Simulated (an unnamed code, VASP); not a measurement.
# What PBE and G₀W₀@PBE cost for ZrSeS

The system is a crystal of composition ZrSeS. A run at the G₀W₀@PBE level (3 atoms, 4×4×3 k mesh) finished in 9.5 min in VASP, with 1 MPI rank on an Intel Xeon Platinum 8488C (Sapphire Rapids).

Cell: 3 atoms, space group P3m1, edges of 3.750, 3.750 and 6.235 Å, angles of 90°, 90° and 120°, 25.31 Å³ per atom. Single points, run with the unnamed code. Settings: no spin polarisation.

| Method | Basis | k mesh | Gap (eV) | Pressure (GPa) | Largest force (eV/Å) | Notes |
| --- | --- | --- | --- | --- | --- | --- |
| PBE | PAW, 420 eV | 8×8×5 | 0.71 | 0.5 | 0.130 | also forces and stress |
| r²SCAN | PAW, 500 eV | 8×8×5 | 1.02 | 0.0 | 0.022 | also forces and stress |
| HSE06 | PAW, 420 eV | 6×6×4 | 1.40 | −0.7 | 0.158 | also forces, stress and bands on a path |
| PBE0 | PAW, 420 eV | 6×6×4 | 2.05 | −0.7 | 0.158 | also forces, stress and bands on a path |
| G₀W₀@HSE06 | PAW, 420 eV | 6×6×4 | 1.74 | – | – | 226 empty bands; screening to 120 eV; contour deformation |
| G₀W₀@PBEsol | PAW, 420 eV | 6×6×4 | 1.52 | – | – | 562 empty bands; screening to 220 eV; contour deformation |

No ratio to PBE is drawn for the higher levels, since the runs differ in hardware and settings. The 1.74 eV of G₀W₀@HSE06 is a quasiparticle gap; its starting point has 1.40 eV.

The cell is the same as above. Single points, run with VASP 6.6.1. Settings: no spin polarisation.

| Method | Basis | k mesh | Gap (eV) | Pressure (GPa) | Largest force (eV/Å) | Wall time | Hardware | Notes |
| --- | --- | --- | --- | --- | --- | --- | --- | --- |
| PBE | PAW (S_GW, Se_GW, Zr_sv_GW), 500 eV | 4×4×3 | 0.70 | 0.6 | 0.085 | 19 s | 1 MPI rank, Intel Xeon Platinum 8488C (Sapphire Rapids) | also forces and stress |
| r²SCAN | PAW (S, Se, Zr_sv), 900 eV | 9×9×5 | 1.03 | 0.0 | 0.019 | 8.3 min | 1 MPI rank, Intel Xeon Platinum 8559C (Emerald Rapids) | also forces and stress |
| PBE0 | PAW (S, Se, Zr_sv), 400 eV | 6×6×4 | 2.08 | −0.8 | 0.172 | 57 min | 1 MPI rank, Intel Xeon Platinum 8559C (Emerald Rapids) | also forces and stress |
| G₀W₀@PBE | PAW (S_GW, Se_GW, Zr_sv_GW), 500 eV | 4×4×3 | 1.58 | – | – | 9.5 min | 1 MPI rank, Intel Xeon Platinum 8488C (Sapphire Rapids) | 112 bands; screening to 100 eV; PRECFOCK = Fast |
| QSGW@PBE | PAW (S_GW, Se_GW, Zr_sv_GW), 500 eV | 4×4×2 | 1.53 | – | – | 33 min | 1 MPI rank, Intel Xeon 6975P-C (Granite Rapids) | 184 bands; screening to 100 eV; 4 iterations; PRECFOCK = Fast |
| evGW₀@PBEsol | PAW (S_GW, Se_GW, Zr_sv_GW), 450 eV | 3×3×2 | 1.86 | – | – | 17 min | 1 MPI rank, Intel Xeon Platinum 8488C (Sapphire Rapids) | 347 bands; screening to 120 eV; 4 iterations; PRECFOCK = Fast |

No ratio to PBE is drawn for the higher levels, since the runs differ in hardware or settings. The 1.58 eV of G₀W₀@PBE is a quasiparticle gap; its starting point has 0.70 eV. The time of PBE0 includes a first step with PBE, which took 12 s. Of the 17 min for evGW₀@PBEsol, the GW step itself took 16 min.

The starting cell is the same as above. Relaxations of cell and atoms, run with VASP 6.6.1. Settings: no spin polarisation.

| Method | Basis | k mesh | Relaxed volume (Å³/atom) | Gap (eV) | Wall time | Hardware | Notes |
| --- | --- | --- | --- | --- | --- | --- | --- |
| PBEsol+U | PAW (S, Se, Zr_sv), 500 eV | 8×8×5 | 25.31 | 1.11 | 5.9 min | 1 MPI rank, Intel Xeon Platinum 8375C (Ice Lake) | U = 5 eV on Zr |
| r²SCAN | PAW (S, Se, Zr_sv), 600 eV | 8×8×4 | 25.42 | 1.01 | 11 min | 1 MPI rank, Intel Xeon 6975P-C (Granite Rapids) |  |

No cost ratio is given, since the runs differ in hardware and settings.

The starting cell is the same as at the start above. Relaxations of cell and atoms, run with the unnamed code. Settings: plane waves to 420 eV with PAW; no spin polarisation.

| Method | k mesh | Relaxed volume (Å³/atom) | Gap (eV) | Notes |
| --- | --- | --- | --- | --- |
| PBEsol | 8×8×5 | 23.57 | 0.41 |  |
| HSE06 | 6×6×4 | 26.90 | 1.42 | also fields on a grid |

Each step of the G₀W₀@PBE run was launched with `mpirun -np 1 vasp_std > vasp.out`.

Times are wall-clock times, each measured once on a host shared with other jobs, which makes it rough. Gaps are read on the k mesh, which can miss the band edges. Results belong to these settings; their convergence is not shown here.

Checking the settings:

There is a warning in the output of some of the VASP runs behind these results:

```
Automatic setting of frequency mesh for GW failed. Frequency mesh
properly not suitable for determining QP energies. Consider
increasing number of kpoints.
```

The frequency grid is too coarse. The warning speaks of k-points, but it appears when OMEGAMAX/NOMEGA is more than about half the Kohn–Sham gap, and a denser frequency grid ends it on the same k mesh.

Each run in the table below was done again with the change shown and all else as before, and then once more to test whether that is enough. The warning no longer appears. No other runs are compared here.

| run | change | quantity | first run | second run | third run |
| --- | --- | --- | --- | --- | --- |
| ZrSeS, PBEsol, 3×3×2 mesh | NOMEGA 64 → 96, OMEGAMAX default → 30, then NOMEGA 192 | quasiparticle gap (eV) | 1.86 | 1.73 | 1.66 |
| ZrSeS, PBE, 4×4×3 mesh | NOMEGA 64 → 96, OMEGAMAX default → 30, then NOMEGA 192 | quasiparticle gap (eV) | 1.58 | 1.48 | 1.44 |
| ZrSeS, PBE, 4×4×2 mesh | NOMEGA 64 → 112, OMEGAMAX default → 30, then NOMEGA 208 | quasiparticle gap (eV) | 1.53 | 1.47 | 1.46 |

The first change moves the values by up to 0.13 eV, and the next by up to 0.07 eV, which is a guide to the uncertainty that this setting still leaves. The k mesh, the bands and the response cutoff are unchanged, so this says nothing about their convergence.

All runs used VASP 6.6.1, the later ones in a build with local bug fixes that don't change this comparison. The second runs took 7.0 min to 37 min each on one core of an Intel Xeon, on a shared host.

One of the unnamed-code runs was started with `dft run input.yaml --threads 2 --pin off --max-ram 5120MiB --backend cpu --events-out ev --progress --plain --runs-dir out`.
